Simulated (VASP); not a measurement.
# GW-BSE spectrum of CaO (Lime), part 2 of 3

Wanted: the lowest vertical excitons of CaO (Lime) and its absorption. The cell is of the rock-salt type, one of the forms listed for this formula. The start is a cell from a database of measured crystal structures.

VASP 6.6.1, plane waves and PAW; the level of theory is named at each step.

So far. Step 2 (Ground state): The cell has a gap of 3.65 eV on mesh and path. Step 3 (Empty bands): WAVECAR now holds 64 bands for 16 electrons. Its independent-particle dielectric tensor has xx, yy, zz = 3.9, 3.9, 3.9 on this mesh, which isn't tested for convergence in mesh or bands and lacks local fields.

## 4. G0W0

This step: G0W0 on PBE; plane waves and PAW (Ca_sv_GW, O_GW) (VASP 6.6.1).

One pass of GW corrects the levels to first order, with G and W from the starting orbitals. LWAVE keeps the quasiparticle levels in WAVECAR, and the W files hold the screened interaction for the next step.

Contents of INCAR:

```
SYSTEM = CaO
PREC = Accurate
ENCUT = 440
ISMEAR = 0
SIGMA = 0.01
LREAL = .FALSE.
GGA = PE
NBANDS = 64
ALGO = EVGW0
NELMGW = 1
ENCUTGW = 100
NOMEGA = 48
PRECFOCK = Fast
NBANDSGW = 16
LWAVE = .TRUE.
LCHARG = .FALSE.
```

Contents of POSCAR:

```
CaO
1.0
    0.0000000000      2.4065000000      2.4065000000
    2.4065000000      0.0000000000      2.4065000000
    2.4065000000      2.4065000000      0.0000000000
Ca O
1 1
Direct
    0.0000000000      0.0000000000      0.0000000000
    0.5000000000      0.5000000000      0.5000000000
```

Contents of KPOINTS:

```
Automatic mesh
0
Gamma
6 6 6
0 0 0
```

Potentials, in the order of the species: Ca_sv_GW and O_GW (PBE family, release 64).

Run with:

```console
> mpirun -np 8 vasp_std
```

The log of the run:

```text
[banner, memory and clock lines left out]
running    8 mpi-ranks, on    1 nodes
 distrk:  each k-point on    8 cores,    1 groups
 distr:  one band on    1 cores,    8 groups

 POSCAR found type information on POSCAR CaO
 POSCAR found :  2 types and       2 ions
 [... a notice as in an earlier step ...]

|                                                                             |
|           W    W    AA    RRRRR   N    N  II  N    N   GGGG   !!!           |
|           W    W   A  A   R    R  NN   N  II  NN   N  G    G  !!!           |
|           W    W  A    A  R    R  N N  N  II  N N  N  G       !!!           |
|           W WW W  AAAAAA  RRRRR   N  N N  II  N  N N  G  GGG   !            |
|           WW  WW  A    A  R   R   N   NN  II  N   NN  G    G                |
|           W    W  A    A  R    R  N    N  II  N    N   GGGG   !!!           |
|                                                                             |
|     The default for ENCUTGWSOFT is different in this version of VASP.       |
|     please manually set ENCUTGWSOFT =100 in the INCAR file.                 |
|                                                                             |

 LDA part: xc-table for (Slater+PW92), standard interpolation
 found WAVECAR, reading the header
 POSCAR, INCAR and KPOINTS ok, starting setup
 FFT: planning ... GRIDC
 FFT: planning ... GRID_SOFT
 FFT: planning ... GRID
 reading WAVECAR
 the WAVECAR file was read successfully
 initial charge from wavefunction
 available memory per node:     99.07 GB, setting MAXMEM to    101445

 The Fermi energy was updated, please check that it is located mid-gap
 values below the HOMO (VB) or above the LUMO (CB) will cause erroneous energies
 E-fermi :   6.4160

 calculate exact exchange contribution
 the WAVEDER file was read successfully
energies w=
    0.000    0.000    1.314    0.000    2.623    0.000    3.921    0.000
    5.205    0.000    6.471    0.000    7.716    0.000    8.939    0.000
   10.139    0.000   11.317    0.000   12.474    0.000   13.613    0.000
   14.735    0.000   15.843    0.000   16.942    0.000   18.034    0.000
   19.123    0.000   20.215    0.000   21.313    0.000   22.424    0.000
   23.551    0.000   24.701    0.000   25.881    0.000   27.098    0.000
   28.361    0.000   29.679    0.000   31.062    0.000   32.524    0.000
   34.080    0.000   35.748    0.000   37.549    0.000   39.509    0.000
   41.663    0.000   44.049    0.000   46.722    0.000   49.747    0.000
   53.215    0.000   57.242    0.000   61.991    0.000   67.690    0.000
   74.670    0.000   83.428    0.000   94.751    0.000  109.954    0.000
  131.422    0.000  163.960    0.000  218.932    0.000  331.232    0.000
 responsefunction array rank=      72
 LDA part: xc-table for (Slater+PW92), standard interpolation

 min. memory requirement per mpi rank    107.7 MB, per node    861.2 MB

 allocating   6 responsefunctions rank=    72
 shmem allocating  48 responsefunctions rank=    72
 response function shared by NCSHMEM nodes    1
 Doing            6  frequencies on each core in blocks of           48
NQ=   1    0.0000    0.0000    0.0000,
|.........|.........|.........|.........|.........|.........|.........|.........
 performed        226000 updates of chi_q(r,r)
[... 14 lines left out ...]
|.........|.........|.........|.........|.........|.........|.........|.........
 performed       1733000 updates of chi_q(r,r)
 total number of BLAS operations         55.48 Gflops
NQ=   6    0.3333    0.1667    0.0000,
|.........|.........|.........|.........|.........|.........|.........|.........
 performed       2319000 updates of chi_q(r,r)
 total number of BLAS operations         74.11 Gflops
NQ=   7    0.5000    0.1667    0.0000,
|.........|.........|.........|.........|.........|.........|.........|.........
 performed       2905000 updates of chi_q(r,r)
 total number of BLAS operations         93.94 Gflops
NQ=   8   -0.3333    0.1667    0.0000,
|.........|.........|.........|.........|.........|.........|.........|.........
 performed       3491000 updates of chi_q(r,r)
 total number of BLAS operations        113.16 Gflops
NQ=   9   -0.1667    0.1667    0.0000,
|.........|.........|.........|.........|.........|.........|.........|.........
 performed       3971000 updates of chi_q(r,r)
 total number of BLAS operations        128.41 Gflops
NQ=  10    0.3333    0.3333    0.0000,
|.........|.........|.........|.........|.........|.........|.........|.........
 performed       4338000 updates of chi_q(r,r)
 total number of BLAS operations        139.00 Gflops
NQ=  11    0.5000    0.3333    0.0000,
|.........|.........|.........|.........|.........|.........|.........|.........
 performed       4924000 updates of chi_q(r,r)
 total number of BLAS operations        156.47 Gflops
NQ=  12   -0.3333    0.3333    0.0000,
|.........|.........|.........|.........|.........|.........|.........|.........
 performed       5404000 updates of chi_q(r,r)
 total number of BLAS operations        171.72 Gflops
NQ=  13    0.5000    0.5000    0.0000,
|.........|.........|.........|.........|.........|.........|.........|.........
 performed       5691000 updates of chi_q(r,r)
 total number of BLAS operations        181.15 Gflops
NQ=  14    0.5000    0.3333    0.1667,
|.........|.........|.........|.........|.........|.........|.........|.........
 performed       6281000 updates of chi_q(r,r)
 total number of BLAS operations        201.12 Gflops
NQ=  15   -0.3333    0.3333    0.1667,
|.........|.........|.........|.........|.........|.........|.........|.........
 performed       6818000 updates of chi_q(r,r)
 total number of BLAS operations        217.65 Gflops
NQ=  16   -0.3333    0.5000    0.1667,
|.........|.........|.........|.........|.........|.........|.........|.........
 performed       7298000 updates of chi_q(r,r)
 total number of BLAS operations        232.42 Gflops
 resolving degeneracies of screened two electron integrals

 calculate QP shifts <psi_nk| G(iteration)W_0 |psi_nk>: iteration 1
 writing wavefunctions
 entering main loop
```

Run time: 47 s. Hardware: 8 MPI ranks of AMD EPYC 7R43, shared host; peak memory 1.1 GiB.

Parts of OUTCAR (step 4):

```text
The static configuration has the point symmetry O_h .

 Found     16 irreducible k-points:

   k-points           NKPTS =     16   k-points in BZ     NKDIM =    216   number of bands    NBANDS=     64

   NELECT =      16.0000    total number of electrons

 E-fermi :   6.4160

 QP shifts <psi_nk| G(iteration)W_0 |psi_nk>: iteration 1
 for sc-GW calculations column KS-energies equals QP-energies in previous step
 and V_xc(KS)=  KS-energies - (<T + V_ion + V_H > + <T+V_H+V_ion>^1  + <V_x>^1)
 k-point   1 :       0.0000    0.0000    0.0000
  band No.  KS-energies  QP-energies   sigma(KS)   V_xc(KS)     V^pw_x(r,r')   Z            occupation Imag(sigma)
    ...
      5     -10.9239     -12.6679     -21.8254     -19.2074     -30.6794       0.6661       2.0000       0.9887
      6       4.5894       3.8778     -20.0968     -19.1470     -24.4202       0.7492       2.0000       0.2121
      7       4.5894       3.8778     -20.0968     -19.1470     -24.4202       0.7492       2.0000       0.2121
      8       4.5894       3.8778     -20.0968     -19.1470     -24.4202       0.7492       2.0000       0.2121
      9       9.2866       9.9758      -9.9554     -10.7925      -6.2210       0.8233       0.0000      -0.1338
     10      10.8150      12.8970     -11.0232     -13.6182      -6.5734       0.8023       0.0000      -0.1823
     11      10.8150      12.8970     -11.0232     -13.6182      -6.5734       0.8023       0.0000      -0.1823
     12      10.8150      12.8970     -11.0232     -13.6182      -6.5734       0.8023       0.0000      -0.1823
    ...

 k-point   2 :       0.1667    0.0000    0.0000
  band No.  KS-energies  QP-energies   sigma(KS)   V_xc(KS)     V^pw_x(r,r')   Z            occupation Imag(sigma)
    ...
      5     -10.5718     -12.3554     -22.3221     -19.6938     -30.7450       0.6786       2.0000       0.9086
      6       3.7383       2.8708     -18.6400     -17.4819     -22.7466       0.7490       2.0000       0.2267
      7       4.2441       3.5047     -19.6277     -18.6425     -23.9047       0.7504       2.0000       0.2194
      8       4.2441       3.5047     -19.6277     -18.6425     -23.9047       0.7504       2.0000       0.2194
      9      10.3854      11.2639     -10.5920     -11.6674      -6.8366       0.8169       0.0000      -0.1455
     10      10.7912      12.7073     -11.4137     -13.8104      -7.1938       0.7995       0.0000      -0.1789
     11      11.2683      13.4410     -11.3202     -14.0470      -6.7886       0.7968       0.0000      -0.1947
     12      11.2683      13.4410     -11.3202     -14.0470      -6.7886       0.7968       0.0000      -0.1947
    ...

 k-point   3 :       0.3333    0.0000    0.0000
  band No.  KS-energies  QP-energies   sigma(KS)   V_xc(KS)     V^pw_x(r,r')   Z            occupation Imag(sigma)
    ...
      5     -10.0044     -11.8274     -22.9676     -20.3445     -30.9471       0.6950       2.0000       0.8185
      6       2.4912       1.4352     -17.2852     -15.8653     -21.4494       0.7438       2.0000       0.2796
      7       3.6603       2.8695     -19.0003     -17.9386     -23.2828       0.7449       2.0000       0.2379
      8       3.6603       2.8695     -19.0003     -17.9386     -23.2828       0.7449       2.0000       0.2379
      9      11.1150      12.9839     -11.6120     -13.9647      -7.4035       0.7943       0.0000      -0.1889
     10      12.2946      13.2633     -11.0141     -12.2273      -7.0723       0.7984       0.0000      -0.1878
     11      12.3104      14.7340     -12.1136     -15.2025      -7.3609       0.7846       0.0000      -0.2331
     12      12.3104      14.7340     -12.1136     -15.2025      -7.3609       0.7846       0.0000      -0.2331
    ...

[... 7 parts as in an earlier step ...]

[... 5 further parts left out ...]
```

This step gave:

```
quasiparticle gap on the mesh                 : 5.760 eV
smallest direct quasiparticle gap on the mesh : 6.098 eV
gap of the starting orbitals on the mesh      : 3.653 eV
```

GW takes the gap from 3.653 to 5.760 eV. The value holds for 64 bands, ENCUTGW = 100 eV and this mesh, and isn't shown to be converged in them.

## 5. BSE, Tamm-Dancoff

This step: BSE on G0W0 on PBE; plane waves and PAW (Ca_sv_GW, O_GW) (VASP 6.6.1).

The Bethe-Salpeter equation adds the screened attraction of electron and hole to the quasiparticle pairs; ANTIRES = 0 leaves out the coupling to antiresonant pairs.

Contents of INCAR:

```
SYSTEM = CaO
PREC = Accurate
ENCUT = 440
ISMEAR = 0
SIGMA = 0.01
LREAL = .FALSE.
GGA = PE
NBANDS = 64
ALGO = BSE
NBANDSO = 3
NBANDSV = 4
OMEGAMAX = 25
NEDOS = 1000
CSHIFT = 0.1
PRECFOCK = Fast
LWAVE = .FALSE.
LCHARG = .FALSE.
ENCUTGW = 100
ANTIRES = 0
```

POSCAR is that of step 4.

KPOINTS is that of step 4.

Run with:

```console
> mpirun -np 8 vasp_std
```

The log of the run:

```text
[banner, memory and clock lines left out]
running    8 mpi-ranks, on    1 nodes
 distrk:  each k-point on    8 cores,    1 groups
 distr:  one band on    1 cores,    8 groups

 POSCAR found type information on POSCAR CaO
 POSCAR found :  2 types and       2 ions
|                                                                             |
|           W    W    AA    RRRRR   N    N  II  N    N   GGGG   !!!           |
|           W    W   A  A   R    R  NN   N  II  NN   N  G    G  !!!           |
|           W    W  A    A  R    R  N N  N  II  N N  N  G       !!!           |
|           W WW W  AAAAAA  RRRRR   N  N N  II  N  N N  G  GGG   !            |
|           WW  WW  A    A  R   R   N   NN  II  N   NN  G    G                |
|           W    W  A    A  R    R  N    N  II  N    N   GGGG   !!!           |
|                                                                             |
|     For optimal performance we recommend to set                             |
|       NCORE = 2 up to number-of-cores-per-socket                            |
|     NCORE specifies how many cores store one orbital (NPAR=cpu/NCORE).      |
|     This setting can greatly improve the performance of VASP for DFT.       |
|     The default, NCORE=1 might be grossly inefficient on modern             |
|     multi-core architectures or massively parallel machines. Do your [...]  |
|     Unfortunately you need to use the default for GW and RPA                |
|     calculations (for HF NCORE is supported but not extensively tested      |
|     yet).                                                                   |
|                                                                             |

|                                                                             |
|           W    W    AA    RRRRR   N    N  II  N    N   GGGG   !!!           |
|           W    W   A  A   R    R  NN   N  II  NN   N  G    G  !!!           |
|           W    W  A    A  R    R  N N  N  II  N N  N  G       !!!           |
|           W WW W  AAAAAA  RRRRR   N  N N  II  N  N N  G  GGG   !            |
|           WW  WW  A    A  R   R   N   NN  II  N   NN  G    G                |
|           W    W  A    A  R    R  N    N  II  N    N   GGGG   !!!           |
|                                                                             |
|     The default for ENCUTGWSOFT is different in this version of VASP.       |
|     please manually set ENCUTGWSOFT =100 in the INCAR file.                 |
|                                                                             |

 LDA part: xc-table for (Slater+PW92), standard interpolation
 found WAVECAR, reading the header
 POSCAR, INCAR and KPOINTS ok, starting setup
 FFT: planning ... GRIDC
 FFT: planning ... GRID_SOFT
 FFT: planning ... GRID
 reading WAVECAR
 the WAVECAR file was read successfully
 initial charge from wavefunction
 available memory per node:    100.84 GB, setting MAXMEM to    103264

 The Fermi energy was updated, please check that it is located mid-gap
 values below the HOMO (VB) or above the LUMO (CB) will cause erroneous energies
 E-fermi :   6.7578

 the WAVEDER file was read successfully
 responsefunction array rank=      72

 min. memory requirement per mpi rank     87.3 MB, per node    698.3 MB

 Doing            0  frequencies on each core in blocks of            0
 Found all WFULLXXXX.tmp files
 reading now WFULL0001.tmp
 reading now WFULL0002.tmp
 reading now WFULL0003.tmp
 reading now WFULL0004.tmp
 reading now WFULL0005.tmp
 reading now WFULL0006.tmp
 reading now WFULL0007.tmp
 reading now WFULL0008.tmp
 reading now WFULL0009.tmp
 reading now WFULL0010.tmp
 reading now WFULL0011.tmp
 reading now WFULL0012.tmp
 reading now WFULL0013.tmp
 reading now WFULL0014.tmp
 reading now WFULL0015.tmp
 reading now WFULL0016.tmp
 parallelization over k-points
 Using distributed matrix
 Using distributed eigensolver
 allocating two-electron 4 orbital integral table    3    4    3    4
 BSE setting up matrix
 available memory per node:    100.76 GB, setting MAXMEM to    103177
 Calculate matrix elements of the BSE Hamiltonian:
 Workload is divided into blocks of two-electron 4 orbital integrals computed in
  parallel.
 Each block/integral has dimensions  of (   3,   4,   3,   4) orbitals
 Total number of blocks/integrals:                23436
 Number of spins:                                     1
 Number of kpoints:                                 216
 Spin channel:                                        1
  Number of blocks of unoccupied bands:               1
  Number of blocks of occupied bands:                 1
 Number of rows/columns of blocks:                  216

                                                        Time (sec)
               Integrals                 Ranks       Real         CPU
  [         1 -       1728/     23436]     8         0.84        0.00
  [      1729 -       3456/     23436]     8         1.70        0.00
  [      3457 -       5184/     23436]     8         2.53        0.00
  [      5185 -       6912/     23436]     8         3.37        0.00
  [      6913 -       8640/     23436]     8         4.21        0.00
  [      8641 -      10368/     23436]     8         5.08        0.00
  [     10369 -      12096/     23436]     8         5.94        0.00
  [     12097 -      13824/     23436]     8         6.79        0.00
  [     13825 -      15552/     23436]     8         7.64        0.00
  [     15553 -      17280/     23436]     8         8.50        0.00
  [     17281 -      19008/     23436]     8         9.35        0.00
  [     19009 -      20736/     23436]     8        10.20        0.00
  [     20737 -      22464/     23436]     8        11.07        0.00
  [     22465 -      23328/     23436]     8        11.51        0.00
  [     23329 -      23436/     23436]     8        11.61        0.00

 BSE redistributing all elements
 BSE diagonalizing matrix PDSYEVX_ZHEEVX_DESC
 BSE calculating oscillator strength
```

Run time: 16 s. Hardware: 8 MPI ranks; peak memory 1.6 GiB.

Parts of OUTCAR (step 5):

```text
   NELECT =      16.0000    total number of electrons

 E-fermi :   6.7578

[... 8 parts as in an earlier step ...]

[... 2 further parts left out ...]
```

Numbers from this step:

```yaml
lowest_excitation: 5.434 eV
direct_gap_less_the_lowest_excitation: 0.6643 eV
```

The imaginary dielectric function, xx has structure finer than the step of the table below, so its rows give means over 1 eV, whole bins alone (the curve runs from 0 to 25 eV). Peaks (eV: height): 5.5: 5.66, 6.1: 5.33, 6.6: 10.1, 7.4: 3.45, 8.5: 6.56, 10.2: 3.45, 11.6: 4.66.

From 3 filled and 4 empty bands alone, without any pair above OMEGAMAX = 25 eV, so strength is missing wherever others contribute; lines are broadened by CSHIFT, which also makes the tail under the first line. Imaginary dielectric function, xx against photon energy; means over each step:

photon energy (eV), imaginary dielectric function, xx and a bar:
```
        1        0.0 
        2        0.0 
        3        0.0 
        4        0.1 
        5        1.1 #######
        6        3.1 ####################
        7        4.6 ##############################
        8        2.5 ################
        9        3.1 #####################
       10        1.8 ############
       11        2.0 #############
       12        2.2 ##############
       13        0.6 ####
       14        0.1 #
       15        0.0 
       16        0.0 
       17        0.0 
       18        0.0 
       19        0.0 
       20        0.0 
       21        0.0 
       22        0.0 
       23        0.0 
       24        0.0
```

Some of the lowest 40 states alone, with states under 2.5 meV apart joined, scaled to the strongest line shown. Lines of the exciton spectrum (strongest = 100):

```csv
position (eV),lines merged,oscillator strength
5.434,3,34
5.541,3,0.0
5.546,3,51
6.079,3,0.0
6.085,3,63
6.140,3,0.0
6.147,3,0.0
6.639,6,100
6.660,2,0.0
6.669,1,0.0
6.722,3,0.0
6.739,2,0.0
6.756,1,0.0
```

The lowest excitation lies at 5.434 eV, -664 meV against the direct gap of these orbitals. No second mesh in this session tests these energies, peaks and heights.

## Going back to the frequency grid

The frequency grid of the run of step 4 drew no warning, which doesn't mean that it is fine enough. The input set NOMEGA = 48 and nothing else about the grid, which reaches 331 eV with a spacing of 1.20 eV near 10 eV. A coarse grid also brings a wide broadening, because the default CSHIFT goes as OMEGAMAX/NOMEGA, and that shifts the quasiparticle levels.

The cure is more frequencies, with the end of the grid's dense part (OMEGAMAX) set by hand. CSHIFT is fixed as well, or the broadening would change with every grid. After a fresh ground state and empty bands, the GW step runs with these changes:

```diff
-NOMEGA = 48
+NOMEGA = 384
+MAXMEM = 1400
+OMEGAMAX = 30
+CSHIFT = 0.2
```

MAXMEM only caps each rank's memory. All runs of the test:

| run | NOMEGA | OMEGAMAX (eV) | CSHIFT (eV) | spacing near 10 eV (eV) | gap (eV) | wall time |
| --- | --- | --- | --- | --- | --- | --- |
| first run | 48 | default | default | 1.20 | 5.760 | 47 s |
| the same again | 48 | default | default | 1.20 | 5.760 | 86 s |
| test | 192 | 30 | 0.4 | 0.30 | 5.735 | 76 s |
| test | 192 | 30 | 0.2 | 0.30 | 5.724 | 70 s |
| rerun | 384 | 30 | 0.2 | 0.15 | 5.724 | 95 s |

Doubling the grid from 192 to 384 points moves the gap by 1 meV. Halving the broadening from 0.4 to 0.2 eV moves it by 11 meV. That leaves about 0.02 eV of doubt from the frequency integration. Differences are taken before rounding. The first run was on 8 MPI ranks of AMD EPYC 7R43 (Zen 3), shared host. The new runs used another build of VASP 6.6.1, on 8 MPI ranks of AMD EPYC (Zen 3) in a virtual machine, shared host.

The Bethe-Salpeter steps read the quasiparticle levels and the screening, so they were run again on the new ones:

| step | lowest excitation, first (eV) | rerun (eV) | below the direct gap, first (eV) | below it, rerun (eV) | wall time |
| --- | --- | --- | --- | --- | --- |
| BSE, Tamm-Dancoff | 5.434 | 5.398 | 0.664 | 0.664 | 16 s → 40 s |

The quasiparticle gap on this mesh is 5.72 eV, not 5.76 eV: the first grid put it 0.04 eV too high. The GW correction to the starting gap is +2.07 eV in place of +2.11 eV. The smallest direct gap goes from 6.10 to 6.06 eV. Anything else that rests on VASP's first quasiparticle levels still carries the first grid's error. Convergence in the bands, the response cutoff and the k mesh is a separate matter, which this test doesn't settle.

(Continued in part 3 of 3.)

[Lines on the potential files, build, host, timing and source positions are cut from VASP's logs without a mark.]

[Logs are printed without paths, hosts, clocks, repeated set-up lines and the standing remarks that a program may print on its own settings, such as how far it seeks lower states.]

[Hosts, paths, dates, database ids (printed as entryN), source tags and the programs' standing remarks are cut or masked in the printed files.]

[Pressures printed for these runs are not shown converged in the cutoff: they can be off by several GPa and have the wrong sign.]
